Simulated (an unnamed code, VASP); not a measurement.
## Cross-check of GeF2 between VASP and the unnamed code

Wanted: the spread between two codes on one cell, functional and k mesh. The cell is taken from a series of runs on this material, whose earlier steps may have relaxed, scaled, displaced or heated it; both programs get it as it stands.

Main program and level: unnamed code; plane waves, with VASP 6.6.1 beside it; PBE.

## Step 1: The starting structure

The cell holds 3 atoms: 1 Ge and 2 F. Its edges and angles: a = 3.557 Å, b = 3.557 Å, c = 27.600 Å, α = 90.0°, β = 90.0°, γ = 120.0°. Vacuum lies along c.

Coordinates:

```xyz
3
Lattice="3.5572 0.0000 0.0000 -1.7786 3.0807 0.0000 0.0000 0.0000 27.6000" Properties=species:S:1:pos:R:3
Ge    0.0000    0.0000   10.0000
F     0.0000    2.0538   11.0018
F     1.7786    1.0269    8.9982
```

## Step 2: VASP: zone-centre phonons, PBE, pair 1

Second derivatives magnify differences that forces hide, and they need a tight electronic threshold.

Lines of VASP's logs that name or quote its potential files are left out.

File INCAR:

```
SYSTEM = GeF2
PREC = Accurate
ENCUT = 600
EDIFF = 1E-08
NELM = 120
ISMEAR = 0
SIGMA = 0.01
LREAL = .FALSE.
ALGO = Normal
GGA = PE
NBANDS = 20
LORBIT = 11
LWAVE = .FALSE.
LCHARG = .FALSE.
ISIF = 2
LDIPOL = .TRUE.
IDIPOL = 3
DIPOL = 0.5 0.5 0.362
LVHAR = .TRUE.
IBRION = 8
LASPH = .TRUE.
GGA_COMPAT = .FALSE.
EFERMI = MIDGAP
NELMDL = -8
KPAR = 2
```

File POSCAR:

```
GeF2
1.0
    3.5572494882      0.0000000000      0.0000000000
   -1.7786247441      3.0806684244      0.0000000000
    0.0000000000      0.0000000000     27.6000000000
Ge F
1 2
Direct
    0.0000000000      0.0000000000      0.3623188406
    0.3333333333      0.6666666667      0.3986145097
    0.6666666667      0.3333333333      0.3260231715
```

File KPOINTS:

```
Automatic mesh
0
Gamma
9 9 1
0 0 0
```

The projector-augmented-wave data sets are Ge_d and F (PBE family, release 64).

Started as:

```
$ mpirun -np 2 vasp_std
```

Numbers of over 12 decimals in the logs are rounded to 6 here.

Output:

```text
[banner, memory and clock lines left out]
running    2 mpi-ranks, on    1 nodes
 distrk:  each k-point on    1 cores,    2 groups
 distr:  one band on    1 cores,    1 groups

 POSCAR found type information on POSCAR GeF
 POSCAR found :  2 types and       3 ions
 LDA part: xc-table for (Slater+PW92), standard interpolation
 POSCAR, INCAR and KPOINTS ok, starting setup
 FFT: planning ... GRIDC
 FFT: planning ... GRID_SOFT
 FFT: planning ... GRID
 WAVECAR not read
 entering main loop
       N       E                     dE             d eps       ncg     rms          rms(c)
DAV:   1     0.282414572616E+03    0.28241E+03   -0.13000E+04   532   0.143E+03
DAV:   2     0.290002194975E+02   -0.25341E+03   -0.24368E+03   680   0.318E+02
DAV:   3    -0.142401228023E+02   -0.43240E+02   -0.43064E+02   620   0.153E+02
DAV:   4    -0.154465246019E+02   -0.12064E+01   -0.12038E+01   652   0.332E+01
DAV:   5    -0.154686293802E+02   -0.22105E-01   -0.22102E-01   620   0.416E+00
DAV:   6    -0.154692847994E+02   -0.65542E-03   -0.65542E-03   684   0.616E-01
DAV:   7    -0.154692986548E+02   -0.13855E-04   -0.13855E-04   636   0.751E-02
DAV:   8    -0.154692991621E+02   -0.50734E-06   -0.50725E-06   720   0.137E-02    0.766E+00
DAV:   9    -0.137540485011E+02    0.17153E+01   -0.96390E+00   656   0.323E+01    0.280E+00
DAV:  10    -0.137358029649E+02    0.18246E-01   -0.39600E-01   512   0.431E+00    0.162E+00
DAV:  11    -0.137228767958E+02    0.12926E-01   -0.10009E-01   524   0.331E+00    0.310E-01
DAV:  12    -0.137227656340E+02    0.11116E-03   -0.14762E-02   640   0.127E+00    0.101E-01
DAV:  13    -0.137236563469E+02   -0.89071E-03   -0.13134E-03   492   0.358E-01    0.321E-02
DAV:  14    -0.137237259926E+02   -0.69646E-04   -0.10717E-04   604   0.110E-01    0.981E-03
[...]
DAV:  18    -0.137238241248E+02   -0.17120E-04   -0.41629E-07   576   0.376E-03    0.627E-04
DAV:  19    -0.137238321055E+02   -0.79808E-05   -0.34867E-07   580   0.371E-03    0.200E-04
DAV:  20    -0.137238334045E+02   -0.12989E-05   -0.13811E-08   536   0.733E-04    0.174E-04
DAV:  21    -0.137238349452E+02   -0.15407E-05   -0.28948E-08   488   0.115E-03    0.787E-05
DAV:  22    -0.137238355410E+02   -0.59586E-06   -0.58057E-09   528   0.681E-04    0.382E-05
DAV:  23    -0.137238359401E+02   -0.39907E-06   -0.60306E-09   420   0.295E-04    0.299E-05
DAV:  24    -0.137238359802E+02   -0.40126E-07   -0.20445E-10   512   0.338E-04    0.901E-06
DAV:  25    -0.137238359880E+02   -0.77630E-08    0.90976E-11   364   0.883E-05
   1 F= -.13723836E+02 E0= -.13723836E+02  d E =0.000000E+00
 Linear response reoptimize wavefunctions to high precision
DAV:   1    -0.137238360003E+02   -0.12292E-07    0.11351E-10   456   0.528E-05
DAV:   2    -0.137238360004E+02   -0.94587E-10    0.14074E-10   376   0.221E-05
 Linear response DOF=           4
 Linear response progress:
  Degree of freedom:   1/  4
       N       E                     dE             d eps       ncg     rms          rms(c)
RMM:   1    -0.186072362473E+00   -0.18607E+00    0.24141E+00  1204   0.317E+01
RMM:   2    -0.190590078750E+00   -0.45177E-02   -0.96515E-03  1821   0.783E-01    0.813E-02
RMM:   3    -0.190146475048E+00    0.44360E-03   -0.94247E-04  1903   0.249E-01    0.434E-02
RMM:   4    -0.189586569773E+00    0.55991E-03   -0.20757E-04  1994   0.133E-01    0.801E-03
RMM:   5    -0.189565560820E+00    0.21009E-04   -0.35202E-05  2114   0.534E-02    0.313E-03
RMM:   6    -0.189553992784E+00    0.11568E-04   -0.79405E-06  2103   0.264E-02    0.673E-04
RMM:   7    -0.189555730662E+00   -0.17379E-05   -0.14150E-06  2132   0.139E-02    0.351E-04
RMM:   8    -0.189556644989E+00   -0.91433E-06    0.45645E-07  2152   0.791E-03    0.281E-04
RMM:   9    -0.189564265560E+00   -0.76206E-05    0.11612E-06  2128   0.477E-03    0.239E-04
RMM:  10    -0.189561238451E+00    0.30271E-05    0.12219E-07  2164   0.313E-03    0.111E-04
RMM:  11    -0.189561604355E+00   -0.36590E-06   -0.72824E-07  2195   0.203E-03    0.123E-04
RMM:  12    -0.189561473271E+00    0.13108E-06   -0.79501E-07  2197   0.139E-03    0.168E-04
RMM:  13    -0.189562708954E+00   -0.12357E-05   -0.66281E-07  2195   0.991E-04    0.827E-05
RMM:  14    -0.189563203998E+00   -0.49504E-06   -0.48207E-07  2279   0.690E-04    0.537E-05
[...]
RMM:  20    -0.189564120584E+00   -0.20661E-07   -0.67525E-07  2202   0.101E-04    0.816E-06
RMM:  21    -0.189564197420E+00   -0.76835E-07   -0.53054E-07  2248   0.776E-05    0.260E-06
RMM:  22    -0.189564266280E+00   -0.68861E-07   -0.39184E-07  2270   0.587E-05    0.229E-06
RMM:  23    -0.189564252155E+00    0.14125E-07   -0.28026E-07  2122   0.429E-05    0.137E-07
RMM:  24    -0.189564250153E+00    0.20019E-08   -0.20779E-07  1859   0.327E-05    0.106E-06
RMM:  25    -0.189564250294E+00   -0.14043E-09   -0.15031E-07  1751   0.254E-05    0.158E-06
RMM:  26    -0.189564250379E+00   -0.85079E-10   -0.10860E-07  1701   0.200E-05    0.196E-06
RMM:  27    -0.189564250450E+00   -0.70954E-10   -0.78348E-08  1699   0.162E-05    0.223E-06
 first order change of Fermi-energy  -0.22570E-04
 force on displaced ion       1 direction 1 :   2.109   0.000   0.000
 Linear response progress:
  Degree of freedom:   2/  4
       N       E                     dE             d eps       ncg     rms          rms(c)
RMM:   1    -0.214503456277E+00   -0.21450E+00    0.31774E+00   663   0.345E+01
RMM:   2    -0.212147446046E+00    0.23560E-02   -0.14224E-02   976   0.112E+00    0.339E-01
RMM:   3    -0.204259610398E+00    0.78878E-02   -0.13220E-02   935   0.748E-01    0.266E-01
RMM:   4    -0.202787663827E+00    0.14719E-02   -0.25962E-03   981   0.350E-01    0.919E-02
RMM:   5    -0.202082178294E+00    0.70549E-03   -0.15559E-03   987   0.218E-01    0.416E-02
RMM:   6    -0.202392761324E+00   -0.31058E-03   -0.63171E-04  1030   0.107E-01    0.210E-02
RMM:   7    -0.202690375374E+00   -0.29761E-03   -0.25979E-04  1053   0.713E-02    0.121E-02
RMM:   8    -0.202824375556E+00   -0.13400E-03   -0.55555E-05   997   0.300E-02    0.425E-03
RMM:   9    -0.202893967141E+00   -0.69592E-04   -0.24817E-05  1014   0.155E-02    0.232E-03
RMM:  10    -0.202950440943E+00   -0.56474E-04   -0.33161E-05  1000   0.129E-02    0.107E-03
RMM:  11    -0.202958784009E+00   -0.83431E-05   -0.14251E-06  1075   0.533E-03    0.761E-04
RMM:  12    -0.202953415895E+00    0.53681E-05   -0.31527E-07  1020   0.377E-03    0.340E-04
RMM:  13    -0.202947408506E+00    0.60074E-05    0.25694E-06  1031   0.162E-03    0.246E-04
RMM:  14    -0.202941059356E+00    0.63491E-05    0.13770E-06  1025   0.109E-03    0.112E-04
RMM:  15    -0.202937671671E+00    0.33877E-05    0.42433E-07  1046   0.482E-04    0.612E-05
RMM:  16    -0.202935365833E+00    0.23058E-05    0.27863E-07  1025   0.265E-04    0.469E-05
RMM:  17    -0.202934521179E+00    0.84465E-06    0.16956E-07  1034   0.169E-04    0.848E-06
RMM:  18    -0.202934308737E+00    0.21244E-06    0.26213E-08  1032   0.977E-05    0.577E-06
RMM:  19    -0.202934214961E+00    0.93775E-07    0.37642E-08  1005   0.747E-05    0.135E-06
RMM:  20    -0.202934216803E+00   -0.18416E-08    0.19242E-09  1033   0.291E-05    0.124E-06
 first order change of Fermi-energy   0.13965E+00
 force on displaced ion       1 direction 3 :  -0.000  -0.000   1.551
 Linear response progress:
  Degree of freedom:   3/  4
       N       E                     dE             d eps       ncg     rms          rms(c)
RMM:   1    -0.534286605489E+00   -0.53429E+00    0.68993E-01  3522   0.446E+00
RMM:   2    -0.529293931008E+00    0.49927E-02   -0.99801E-03  2899   0.738E-01    0.902E-02
RMM:   3    -0.530442159802E+00   -0.11482E-02   -0.54641E-04  2879   0.177E-01    0.493E-02
RMM:   4    -0.531729899807E+00   -0.12877E-02   -0.18572E-04  2821   0.101E-01    0.101E-02
RMM:   5    -0.531878374156E+00   -0.14847E-03   -0.18776E-05  3183   0.315E-02    0.393E-03
RMM:   6    -0.531790044992E+00    0.88329E-04   -0.23044E-06  3077   0.119E-02    0.811E-04
RMM:   7    -0.531806033136E+00   -0.15988E-04   -0.32137E-07  3107   0.443E-03    0.289E-04
RMM:   8    -0.531809414814E+00   -0.33817E-05   -0.90643E-08  3257   0.212E-03    0.433E-05
RMM:   9    -0.531809410442E+00    0.43719E-08    0.64778E-08  3235   0.716E-04    0.292E-05
 first order change of Fermi-energy   0.28255E-04
 force on displaced ion       2 direction 1 :  -1.086   0.000   0.001
 Linear response progress:
  Degree of freedom:   4/  4
       N       E                     dE             d eps       ncg     rms          rms(c)
RMM:   1    -0.572813003955E+00   -0.57281E+00    0.47833E-01  1029   0.443E+00
RMM:   2    -0.551447432357E+00    0.21366E-01   -0.14712E-02   911   0.966E-01    0.141E-01
RMM:   3    -0.551922349129E+00   -0.47492E-03   -0.17977E-03   908   0.334E-01    0.725E-02
RMM:   4    -0.552208415379E+00   -0.28607E-03   -0.48423E-04   952   0.163E-01    0.313E-02
RMM:   5    -0.552638543123E+00   -0.43013E-03   -0.48202E-05   910   0.547E-02    0.143E-02
RMM:   6    -0.552900412587E+00   -0.26187E-03   -0.21041E-05   895   0.319E-02    0.474E-03
RMM:   7    -0.552914762911E+00   -0.14350E-04   -0.16103E-06   930   0.105E-02    0.234E-03
RMM:   8    -0.552931209021E+00   -0.16446E-04   -0.19053E-06   930   0.690E-03    0.130E-03
RMM:   9    -0.552941606922E+00   -0.10398E-04   -0.10115E-06   954   0.478E-03    0.686E-04
RMM:  10    -0.552957490496E+00   -0.15884E-04   -0.13354E-06   925   0.423E-03    0.334E-04
RMM:  11    -0.552959772750E+00   -0.22823E-05   -0.62939E-08   919   0.160E-03    0.244E-04
RMM:  12    -0.552956074350E+00    0.36984E-05   -0.11382E-07   934   0.126E-03    0.109E-04
RMM:  13    -0.552952200101E+00    0.38742E-05    0.26197E-07   985   0.711E-04    0.777E-05
RMM:  14    -0.552948392233E+00    0.38079E-05    0.12090E-06   935   0.588E-04    0.397E-05
RMM:  15    -0.552946590543E+00    0.18017E-05    0.42345E-07   942   0.329E-04    0.196E-05
RMM:  16    -0.552945715423E+00    0.87512E-06    0.44647E-08   939   0.194E-04    0.109E-05
RMM:  17    -0.552945138715E+00    0.57671E-06    0.74512E-08   945   0.127E-04    0.628E-06
RMM:  18    -0.552944901339E+00    0.23738E-06    0.60478E-08  1014   0.846E-05    0.340E-06
RMM:  19    -0.552944913776E+00   -0.12438E-07    0.57351E-08   954   0.523E-05    0.200E-06
RMM:  20    -0.552944982068E+00   -0.68292E-07    0.19353E-08   943   0.370E-05    0.128E-06
RMM:  21    -0.552945031655E+00   -0.49587E-07    0.34310E-09   953   0.279E-05    0.587E-07
RMM:  22    -0.552945079225E+00   -0.47569E-07   -0.15247E-08   980   0.201E-05    0.272E-07
RMM:  23    -0.552945095842E+00   -0.16617E-07   -0.20952E-08   936   0.144E-05    0.166E-07
RMM:  24    -0.552945101504E+00   -0.56621E-08   -0.54773E-09   920   0.126E-05    0.699E-08
 first order change of Fermi-energy  -0.20422E+01
 force on displaced ion       2 direction 3 :   0.000  -0.000  -6.824
 Linear response finished
```

Parts of OUTCAR (step 2):

```text
ion  position               nearest neighbor table
   1  0.000  0.000  0.362-   3 2.29   2 2.29   3 2.29   2 2.29   3 2.29   2 2.29
   2  0.333  0.667  0.399-   1 2.29   1 2.29   1 2.29
   3  0.667  0.333  0.326-   1 2.29   1 2.29   1 2.29

  LATTYP: Found a hexagonal cell.
 ALAT       =     3.5572494882
 C/A-ratio  =     7.7588035620

 Subroutine GETGRP returns: Found 12 space group operations
 (whereof  6 operations were pure point group operations)

The static configuration has the point symmetry C_3v.
 The point group associated with its full space group is D_3d.

 Found     12 irreducible k-points:

   k-points           NKPTS =     12   k-points in BZ     NKDIM =     12   number of bands    NBANDS=     20

   dimension x,y,z NGX =    28 NGY =   28 NGZ =  224
   dimension x,y,z NGXF=    56 NGYF=   56 NGZF=  448

   ENCUT  =  600.0 eV  44.10 Ry    6.64 a.u.   7.10  7.10 55.12*2*pi/ulx,y,z

   NELECT =      28.0000    total number of electrons

 k-points in reciprocal lattice and weights: Automatic mesh
   0.00000000  0.00000000  0.00000000       0.012
   0.11111111  0.00000000  0.00000000       0.074
   0.22222222  0.00000000  0.00000000       0.074
   0.33333333  0.00000000  0.00000000       0.074
   0.44444444  0.00000000  0.00000000       0.074
   0.11111111  0.11111111  0.00000000       0.074
   0.22222222  0.11111111  0.00000000       0.148
   0.33333333  0.11111111  0.00000000       0.148
   0.44444444  0.11111111  0.00000000       0.074
   0.22222222  0.22222222  0.00000000       0.074
   0.33333333  0.22222222  0.00000000       0.148
   0.33333333  0.33333333  0.00000000       0.025

 dipolmoment           0.000000      0.000000      0.000001 electrons x Angstroem

 average (electrostatic) potential at core
       1 -84.2110       2 -84.0413       3 -84.0413

  Total        0.3093725      0.3093725     -0.0864606     -0.0000000      0.0000000      0.0000000
  in kB        1.6387922      1.6387922     -0.4579950     -0.0000000      0.0000000      0.0000000
  external PRESSURE =       0.9398632 kB  Pullay stress =       0.0000000 kB

  energy-cutoff  :      600.00
  volume of cell :      302.46
      direct lattice vectors                 reciprocal lattice vectors
     3.557249488  0.000000000  0.000000000     0.281116071  0.162302439  0.000000000
    -1.778624744  3.080668424  0.000000000     0.000000000  0.324604879  0.000000000
     0.000000000  0.000000000 27.600000000     0.000000000  0.000000000  0.036231884

 POSITION                                       TOTAL-FORCE (eV/Angst)
 -----------------------------------------------------------------------------------
      0.00000      0.00000     10.00000         0.000000      0.000000     -0.000000
     -0.00000      2.05378     11.00176         0.000000     -0.000000      0.008207
      1.77862      1.02689      8.99824        -0.000000      0.000000     -0.008207
 -----------------------------------------------------------------------------------
    total drift:                               -0.000001     -0.000000      0.000388

 Eigenvectors and eigenvalues of the dynamical matrix
 ----------------------------------------------------

   1 f  =   11.099229 THz    69.738510 2PiTHz  370.230414 cm-1    45.902700 meV
             X         Y         Z           dx          dy          dz
      0.000000  0.000000 10.000000     0.000000    0.000000   -0.277413
     -0.000000  2.053779 11.001760    -0.000000   -0.000000    0.679353
      1.778625  1.026889  8.998240     0.000000    0.000000    0.679353

   2 f  =    7.942956 THz    49.907062 2PiTHz  264.948478 cm-1    32.849410 meV
             X         Y         Z           dx          dy          dz
      0.000000  0.000000 10.000000     0.000000    0.000000   -0.000000
     -0.000000  2.053779 11.001760    -0.000000   -0.000000    0.707107
      1.778625  1.026889  8.998240     0.000000    0.000000   -0.707107

   3 f  =    6.434171 THz    40.427090 2PiTHz  214.620852 cm-1    26.609582 meV
             X         Y         Z           dx          dy          dz
      0.000000  0.000000 10.000000     0.000000    0.000000   -0.000000
     -0.000000  2.053779 11.001760    -0.000015    0.707107    0.000000
      1.778625  1.026889  8.998240     0.000015   -0.707107   -0.000000

   4 f  =    6.434171 THz    40.427090 2PiTHz  214.620852 cm-1    26.609582 meV
             X         Y         Z           dx          dy          dz
      0.000000  0.000000 10.000000    -0.000000    0.000000   -0.000000
     -0.000000  2.053779 11.001760     0.707107    0.000015   -0.000000
      1.778625  1.026889  8.998240    -0.707107   -0.000015   -0.000000

   5 f  =    0.009041 THz     0.056807 2PiTHz    0.301577 cm-1     0.037391 meV
             X         Y         Z           dx          dy          dz
      0.000000  0.000000 10.000000    -0.552415    0.591115   -0.000000
     -0.000000  2.053779 11.001760    -0.283755    0.303634    0.000000
      1.778625  1.026889  8.998240    -0.283755    0.303634    0.000000

   6 f  =    0.009041 THz     0.056807 2PiTHz    0.301577 cm-1     0.037391 meV
             X         Y         Z           dx          dy          dz
      0.000000  0.000000 10.000000     0.591115    0.552415    0.000000
     -0.000000  2.053779 11.001760     0.303634    0.283755    0.000000
      1.778625  1.026889  8.998240     0.303634    0.283755    0.000000

   7 f/i=    3.990633 THz    25.073884 2PiTHz  133.113177 cm-1    16.503923 meV
             X         Y         Z           dx          dy          dz
      0.000000  0.000000 10.000000     0.000000    0.000000   -0.960751
     -0.000000  2.053779 11.001760    -0.000000   -0.000000   -0.196161
      1.778625  1.026889  8.998240    -0.000000   -0.000000   -0.196161

   8 f/i=    4.533144 THz    28.482583 2PiTHz  151.209404 cm-1    18.747568 meV
             X         Y         Z           dx          dy          dz
      0.000000  0.000000 10.000000     0.587725   -0.000064    0.000000
     -0.000000  2.053779 11.001760    -0.572092    0.000062    0.000000
      1.778625  1.026889  8.998240    -0.572092    0.000062    0.000000

   9 f/i=    4.533144 THz    28.482583 2PiTHz  151.209404 cm-1    18.747568 meV
             X         Y         Z           dx          dy          dz
      0.000000  0.000000 10.000000    -0.000064   -0.587725   -0.000000
     -0.000000  2.053779 11.001760     0.000062    0.572092    0.000000
      1.778625  1.026889  8.998240     0.000062    0.572092   -0.000000

 ELASTIC MODULI CONTR FROM IONIC RELAXATION (kBar)
 Direction    XX          YY          ZZ          XY          YZ          ZX
 --------------------------------------------------------------------------------
 XX        -149.0528   -143.9046   -123.0431     -0.0000      8.0174      0.0000
 YY        -143.9046   -149.0528   -123.0431     -0.0000     -8.0174      0.0000
 ZZ        -123.0431   -123.0431   -103.3570     -0.0000      0.0000      0.0000
 XY          -0.0000     -0.0000     -0.0000     -2.5741      0.0000     10.9381
 YZ           8.0174     -8.0174      0.0000      0.0000    -24.9717     -0.0000
 ZX           0.0000      0.0000      0.0000     10.9381     -0.0000    -46.4797
 --------------------------------------------------------------------------------

 vacuum level on the upper side and lower side of the slab         1.205         1.205
```

The gap is read on the k-mesh alone, so it is an upper bound where the band edges lie off the mesh. Energies printed during the response cycles are not total energies of the cell.

## Correction: the dipole correction in a response run

The input of VASP's phonon run in step 2 combines linear response (IBRION = 8) with the dipole correction (LDIPOL). VASP doesn't warn of that, but in this version the combination can spoil the modes that move atoms along the normal. The modes show it: a free slab can be moved in any direction at no cost, so three of them must be zero, yet only two lie within 10 cm⁻¹ of zero.

The rerun leaves the dipole correction out. Changes to INCAR:

```diff
-LDIPOL = .TRUE.
-IDIPOL = 3
-DIPOL = 0.5 0.5 0.362
-LVHAR = .TRUE.
-KPAR = 2
+KPAR = 4
```

KPAR shares the k points among the ranks. The runs side by side:

| run | LDIPOL |
| --- | --- |
| first run | on |
| rerun | off |
| finite displacements | on |

The modes in cm⁻¹, with imaginary ones negative and each column sorted, so that a row need not be the same vibration throughout:

| no. | first run | rerun | finite displacements |
| --- | --- | --- | --- |
| 1 | -151.2 | -151.2 | -151.0 |
| 2 | -151.2 | -151.2 | -151.0 |
| 3 | -133.1 | -0.9 | -0.5 |
| 4 | 0.3 | 0.3 | 0.2 |
| 5 | 0.3 | 0.3 | 0.2 |
| 6 | 214.6 | 214.6 | 214.6 |
| 7 | 214.6 | 214.6 | 214.6 |
| 8 | 264.9 | 264.1 | 262.8 |
| 9 | 370.2 | 290.2 | 294.6 |

Finite displacements (IBRION = 6) are an independent check, and do work with the dipole correction. Row by row, the rerun and that check differ by at most 4.4 cm⁻¹. The first run was on 2 MPI ranks of Intel Xeon 6975P-C (Granite Rapids), shared host. The new runs used another build of VASP 6.6.1, on 4 MPI ranks of AMD EPYC (Zen 3) in a virtual machine, shared host.

Row by row, the first run and the rerun differ most at no. 3 (-133.1 against -0.9 cm⁻¹) and no. 9 (370.2 against 290.2 cm⁻¹). These values supersede the first ones. Other numbers and conclusions above still rest on the first settings, and may be off too.

(Part 1 of 3 ends here.)

[Lines on the potential files, build, host, timing and source positions are cut from VASP's logs without a mark.]

[Logs are printed without paths, hosts, clocks, repeated set-up lines and the standing remarks that a program may print on its own settings, such as how far it seeks lower states.]

[Hosts, paths, dates, database ids (printed as entryN), source tags and the programs' standing remarks are cut or masked in the printed files.]

[VASP runs that did not converge can be left out without a line of their own.]
